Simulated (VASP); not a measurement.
# GaP (F-43m) in VASP: dielectric tensor with r2SCAN

Aim: the dielectric tensor of GaP with r2SCAN.

Program: VASP 6.6.1. These are calculated values, not measurements. Logs are shortened: lines on timing, memory, paths and dates and some standing lists are left out, and cuts for length are marked.

**Measured values to compare with.**

From “Stacking defects in GaP nanowires: Electronic structure and optical properties”, 2018, arxiv:1810.01194, for a bulk crystal of GaP at 10 K: band gap 2.34 eV (indirect).

The results are compared with them further down.

### 1 The structure

The structure is cubic, space group F-43m (No. 216). Conventional cell: a = 5.437 Å, b = 5.437 Å, c = 5.437 Å, α = 90.00°, β = 90.00°, γ = 90.00°. Ga (site symmetry -43m) is surrounded by 4 P at 2.35 Å. P (site symmetry -43m) has 4 Ga at 2.35 Å as nearest neighbours.

The cell is a database's computed one.

### 2 Dielectric tensor, r2SCAN

Contents of INCAR:

```
PREC = Accurate
ENCUT = 520
EDIFF = 1E-8
ISMEAR = 0
SIGMA = 0.02
LREAL = False
LASPH = True
NELM = 80
ALGO = Normal
ISIF = 2
LWAVE = False
LCHARG = False
METAGGA = R2SCAN
LMIXTAU = True
LCALCEPS = True
```

Contents of KPOINTS:

```
Automatic mesh
0
Gamma
  8 8 8
```

Contents of POSCAR:

```
GaP
1.0
    0.0000000000      2.7183900000      2.7183900000
    2.7183900000      0.0000000000      2.7183900000
    2.7183900000      2.7183900000      0.0000000000
Ga P
1 1
Direct
    0.0000000000      0.0000000000      0.0000000000
    0.7500000000      0.7500000000      0.7500000000
```

Potentials or basis: VASP PAW PBE potentials, release 64 (Ga_d, P).

Launch:

```
cat potpaw_PBE.64/Ga_d/POTCAR potpaw_PBE.64/P/POTCAR > POTCAR
mpirun -np 1 vasp_std > vasp.out
```

OUTCAR:

```text
PREC = Accurate
   ENCUT = 520
   EDIFF = 1E-8
   ISMEAR = 0
   LREAL = False
   LASPH = True
   NELM = 80
   ISIF = 2
   METAGGA = R2SCAN

 ion  position               nearest neighbor table
   1  0.000  0.000  0.000-   2 2.35   2 2.35   2 2.35   2 2.35
   2  0.750  0.750  0.750-   1 2.35   1 2.35   1 2.35   1 2.35

  LATTYP: Found a face centered cubic cell.
 ALAT       =     5.4367800000

  Lattice vectors:

 A1 = (   0.0000000000,   2.7183900000,   2.7183900000)
 A2 = (   2.7183900000,   0.0000000000,   2.7183900000)
 A3 = (   2.7183900000,   2.7183900000,   0.0000000000)

Analysis of symmetry for initial positions (statically):
=====================================================================
 Subroutine PRICEL returns:
 Original cell was already a primitive cell.

 Routine SETGRP: Setting up the symmetry group for a
 face centered cubic supercell.

 Subroutine GETGRP returns: Found 24 space group operations
 (whereof 24 operations were pure point group operations)
 out of a pool of 48 trial point group operations.

The static configuration has the point symmetry T_d .

Analysis of symmetry for dynamics (positions and initial velocities):
=====================================================================
 Subroutine PRICEL returns:
 Original cell was already a primitive cell.

 Routine SETGRP: Setting up the symmetry group for a
 face centered cubic supercell.

 Subroutine GETGRP returns: Found 24 space group operations
 (whereof 24 operations were pure point group operations)
 out of a pool of 48 trial point group operations.

The dynamic configuration has the point symmetry T_d .

 Subroutine INISYM returns: Found 24 space group operations
 (whereof 24 operations are pure point group operations),
 and found     1 'primitive' translations

----------------------------------------------------------------------------------------

                                     Primitive cell

  volume of cell :      40.1759

  direct lattice vectors                    reciprocal lattice vectors
     0.000000000  2.718390000  2.718390000    -0.183932401  0.183932401  0.183932401
     2.718390000  0.000000000  2.718390000     0.183932401 -0.183932401  0.183932401
     2.718390000  2.718390000  0.000000000     0.183932401  0.183932401 -0.183932401

  length of vectors
     3.844384006  3.844384006  3.844384006     0.318580264  0.318580264  0.318580264

  position of ions in fractional coordinates (direct lattice)
     0.000000000  0.000000000  0.000000000
     0.750000000  0.750000000  0.750000000

  ion indices of the primitive-cell ions
   primitive index   ion index
                 1           1
                 2           2

----------------------------------------------------------------------------------------

 KPOINTS: Automatic mesh

Automatic generation of k-mesh.
 Grid dimensions read from file:
 generate k-points for:    8    8    8

 Generating k-lattice:

  Cartesian coordinates                     Fractional coordinates (reciprocal lattice)
    -0.022991550  0.022991550  0.022991550     0.125000000  0.000000000  0.000000000
     0.022991550 -0.022991550  0.022991550     0.000000000  0.125000000  0.000000000
     0.022991550  0.022991550 -0.022991550     0.000000000  0.000000000  0.125000000

  Length of vectors
     0.039822533  0.039822533  0.039822533

  Shift w.r.t. Gamma in fractional coordinates (k-lattice)
     0.000000000  0.000000000  0.000000000

 Subroutine IBZKPT returns following result:
 ===========================================

 Found     29 irreducible k-points:

 Following reciprocal coordinates:
            Coordinates               Weight
  0.000000  0.000000  0.000000      1.000000
[... 34 lines left out ...]
   ISTART =      0    job   : 0-new  1-cont  2-samecut
   ICHARG =      2    charge: 1-file 2-atom 10-const
   ISPIN  =      1    spin polarized calculation?
   LNONCOLLINEAR =      F non collinear calculations
   LSORBIT =      F    spin-orbit coupling
   LASPH  =      T    aspherical Exc in radial PAW
   ENCUT  =  520.0 eV  38.22 Ry    6.18 a.u.   7.15  7.15  7.15*2*pi/ulx,y,z
   NELM   =     80;   NELMIN=  2; NELMDL= -5     # of ELM steps
   EDIFF  = 0.1E-07   stopping-criterion for ELM
   LREAL  =      F    real-space projection
   EDIFFG = 0.1E-06   stopping-criterion for IOM
   NSW    =      0    number of steps for IOM
   IBRION =     -1    ionic relax: 0-MD 1-quasi-New 2-CG
   NFREE  =      0    steps in history (QN), initial steepest desc. (CG)
   ISIF   =      2    stress and relaxation
   ISYM   =      2    0-nonsym 1-usesym 2-fastsym
   POTIM  = 0.5000    time-step for ionic-motion
   TEBEG  =    0.0;   TEEND  =   0.0 temperature during run
   PSTRESS=    0.0 pullay stress
   NELECT =      18.0000    total number of electrons
   NUPDOWN=      -1.0000    fix difference up-down
   EMIN   =  10.00;   EMAX   =-10.00  energy-range for DOS
   EFERMI =   0.00;   METHOD = LEGACY
   ISMEAR =     0;   SIGMA  =   0.02  broadening in eV -4-tet -1-fermi 0-gaus
   EFERMI_NEDOS =   21; number of points for ismear=-14 and -15
   IALGO  =     38    algorithm
   IMIX   =      4    mixing-type and parameters
     AMIX     =   0.40;   BMIX     =  1.00
     AMIX_MAG =   1.60;   BMIX_MAG =  1.00
  volume/ion in A,a.u.               =      20.09       135.56
  Fermi-wavevector in a.u.,A,eV,Ry     =   1.252691  2.367242 21.350730  1.569234
  Thomas-Fermi vector in A             =   2.386579
   LORBIT       =      0    0 simple, 1 ext, 2 COOP (PROOUT), +10 PAW based schemes
   METAGGA = R2SCAN    functional components
   LHFCALC =     F    Hartree Fock is set to
   AEXX    =    0.0000 exact exchange contribution
   IVDW    =     0    specifies the selected vdW correction
   LEPSILON=     F    determine dielectric tensor
   LRPA    =     F    only Hartree local field effects (RPA)
   LRPA       =     F
 non-spin polarized calculation
 Gauss-broadening in eV      SIGMA  =   0.02
  energy-cutoff  :      520.00
  volume of cell :       40.18
 maximum number of plane-waves:      1106
 NGX is ok and might be reduce to    30
   NGX = 15   NGY = 15   NGZ = 15

 Total electronic dipole moment: p[elc]=(    -0.00783    -0.00783    -0.00783 ) |e| Angst

 number of electron      17.9999987 magnetization

 Free energy of the ion-electron system (eV)
  ---------------------------------------------------
  entropy T*S    EENTRO =        -0.00000000
  ext. energy  EPLUGINS =         0.00000000
  ---------------------------------------------------
  free energy    TOTEN  =       -21.46250194 eV

  energy without entropy =      -21.46250194  energy(sigma->0) =      -21.46250194

 E-fermi :   4.6381     XC(G=0): -10.5859

 val. band max:        4.5403857941   @ k =   0.0000   0.0000   0.0000
 cond. band min:   10000.0000000000   @ k =   0.0000   0.0000   0.0000
 fundamental gap:   9995.4596142059
 Fermi energy:         4.6381406371

 k-point     1 :       0.0000    0.0000    0.0000
  band No.  band energies     occupation
      1     -10.4624      2.00000
      2     -10.4618      2.00000
      3     -10.4611      2.00000
      4     -10.3456      2.00000
      5     -10.3456      2.00000
      6      -8.5405      2.00000
      7       4.5401      2.00000
      8       4.5404      2.00000
      9       4.5404      2.00000
     10   10000.0000      0.00000
     11   10000.0000      0.00000
     12   10000.0000      0.00000
     13   10000.0000      0.00000
[... 354 lines left out ...]
  band No.  band energies     occupation
      1     -10.5650      2.00000
      2     -10.4264      2.00000
      3     -10.4143      2.00000
      4     -10.3511      2.00000
      5     -10.3377      2.00000
      6      -5.9255      2.00000
      7      -2.1128      2.00000
      8       1.2233      2.00000
      9       2.5090      2.00000
     10   10000.0000      0.00000
     11   10000.0000      0.00000
     12   10000.0000      0.00000
     13   10000.0000      0.00000

 [... further k-points ...]

------------------------ aborting loop because EDIFF is reached ----------------------------------------

            Ionic dipole moment: p[ion]=(    -6.79597    -6.79597    -6.79597 ) |e| Angst

 Total electronic dipole moment: p[elc]=(    -0.00782    -0.00782     0.01031 ) |e| Angst

 MACROSCOPIC STATIC DIELECTRIC TENSOR (including local field effects)
 ------------------------------------------------------
           9.170209     0.000000     0.000000
           0.000000     9.170209     0.000000
           0.000000     0.000000     9.170209
 ------------------------------------------------------

 PIEZOELECTRIC TENSOR (including local field effects) (e Angst)
          XX          YY          ZZ          XY          YZ          ZX
  --------------------------------------------------------------------------------
  x     0.00000     0.00000     0.00000     0.00000     1.97825     0.00000
  y     0.00000     0.00000     0.00000    -0.00000     0.00000     1.97825
  z     0.00000     0.00000     0.00000     1.97825     0.00000     0.00000

 PIEZOELECTRIC TENSOR (including local field effects) (C/m^2)
          XX          YY          ZZ          XY          YZ          ZX
  --------------------------------------------------------------------------------
  x     0.00000     0.00000     0.00000     0.00000     0.78891     0.00000
  y     0.00000     0.00000     0.00000    -0.00000     0.00000     0.78891
  z     0.00000     0.00000     0.00000     0.78891     0.00000     0.00000

 BORN EFFECTIVE CHARGES (including local field effects) (in |e|, cummulative output)
 ---------------------------------------------------------------------------------
 ion    1
    1     2.15409     0.00000     0.00000
    2     0.00000     2.15409    -0.00000
    3     0.00000     0.00000     2.15409
 ion    2
    1    -2.15409     0.00000     0.00000
    2     0.00000    -2.15409     0.00000
    3     0.00000     0.00000    -2.15409

  FORCE on cell =-STRESS in cart. coord.  units (eV):
  Direction    XX          YY          ZZ          XY          YZ          ZX
  --------------------------------------------------------------------------------------
  -------------------------------------------------------------------------------------
  Total        0.1655618      0.1655618      0.1655618     -0.0000000      0.0000000     -0.0000000
  in kB        6.6024531      6.6024531      6.6024531     -0.0000000      0.0000000     -0.0000000
  external PRESSURE =       6.6024531 kB  Pullay stress =       0.0000000 kB

 VOLUME and BASIS-vectors are now :
 -----------------------------------------------------------------------------
  energy-cutoff  :      520.00
  volume of cell :       40.18
      direct lattice vectors                 reciprocal lattice vectors
     0.000000000  2.718390000  2.718390000    -0.183932401  0.183932401  0.183932401
     2.718390000  0.000000000  2.718390000     0.183932401 -0.183932401  0.183932401
     2.718390000  2.718390000  0.000000000     0.183932401  0.183932401 -0.183932401

 POSITION                                       TOTAL-FORCE (eV/Angst)
 -----------------------------------------------------------------------------------
      0.00000      0.00000      0.00000         0.000000     -0.000000     -0.000000
      4.07759      4.07759      4.07759        -0.000000      0.000000      0.000000
 -----------------------------------------------------------------------------------
    total drift:                               -0.000011     -0.000011     -0.000011

  FREE ENERGIE OF THE ION-ELECTRON SYSTEM (eV)
  ---------------------------------------------------
  free  energy   TOTEN  =       -21.4625019444 eV

  energy  without entropy=      -21.4625019444  energy(sigma->0) =      -21.46250194
```

It took 50 min on 1 thread of AMD EPYC 9R45 (Zen 5), shared host; peak memory 0.44 GiB.

What came out:

| Item | Value |
| --- | --- |
| Band gap on the k mesh | 1.89 eV, indirect (least direct gap 2.41 eV) |
| Electronic dielectric tensor (diagonal) | 9.17 |
| Born charges (mean of the diagonal) | Ga +2.15; P -2.15 e |

Levels at points of the mesh, in eV from the valence-band top:
| k point | band 5 | band 6 | band 7 | band 8 | band 9 | band 10 | band 11 | band 12 | band 13 |
| --- | --- | --- | --- | --- | --- | --- | --- | --- | --- |
| (0.00, 0.00, 0.00) | -14.89 | -13.08 | 0.00 | 0.00 | 0.00 | 2.41 | 4.19 | 4.19 | 4.19 |
| (0.50, 0.00, 0.00) | -14.88 | -10.89 | -6.89 | -1.18 | -1.18 | 2.06 | 5.05 | 5.05 | 8.85 |
| (0.50, 0.50, 0.00) | -14.86 | -9.95 | -6.99 | -2.83 | -2.83 | 1.90 | 2.10 | 11.41 | 11.41 |

Electronic dielectric tensor:
```
9.17 0.00 0.00
0.00 9.17 0.00
0.00 0.00 9.17
```

Born effective charge tensors (e):
atom 1, Ga
```
2.15 0.00 0.00
0.00 2.15 0.00
0.00 0.00 2.15
```
atom 2, P
```
-2.15  0.00  0.00
 0.00 -2.15  0.00
 0.00  0.00 -2.15
```

Dipole moments of the cell (e·Å, modulo the quantum; the electronic one includes what the last applied field induces): ionic -6.796, -6.796, -6.796; electronic -0.008, -0.008, 0.010

Caveat: the PAW data sets were made with another functional, which shifts forces and pressure a little.

### 3 How close it comes

Step 2. A measured gap of GaP is 2.34 eV (indirect; 10 K; quoted in “Stacking defects in GaP nanowires: Electronic structure and optical properties”, 2018, arxiv:1810.01194); the calculated 1.89 eV misses it by -0.45 eV. Spin-orbit coupling on Ga is left out. The value is that of r2SCAN on a finite k mesh, which can miss the band edges, without temperature or zero-point motion. The cell is a database's relaxed one, not the measured one, which moves gaps too.

Where the log of VASP gives a gap of about 10000 eV, its empty bands hold a placeholder energy. The results here don't use that gap.

A second look at the settings:

The output of the VASP run above holds a warning:

```
One or more components of EFIELD_PEAD are too large for comfort. In
all probability, you are too near to the onset of Zener tunneling.
Possible SOLUTIONS:
) Choose a smaller electric field.
) Use a less dense grid of k-points.
```

The finite field is too strong for this gap and k mesh. Near the onset of Zener tunnelling the polarised state is no longer stable, and the response needn't be linear. A weaker field also needs a tight EDIFF, as the signal shrinks with it.

So the calculation was run again with this line in the INCAR, and nothing else changed:

```
EFIELD_PEAD = 0.002 0.002 0.002
```

The warning no longer appears.

|  | first run | second run |
| --- | --- | --- |
| electronic dielectric constant, mean of the diagonal | 9.17 | 9.18 |
| largest Born charge in size, mean of the diagonal (e) | 2.15 | 2.20 |

With the change the largest Born charge rises by 0.05 e. The weaker field's signal is nearer the noise of the electronic convergence, so the difference is a guide to the uncertainty rather than a correction.

Both runs used VASP 6.6.1, the later one in a build with local bug fixes that don't change this comparison. The second took 19 min on one core of an Intel Xeon 6975P-C, on a shared host.
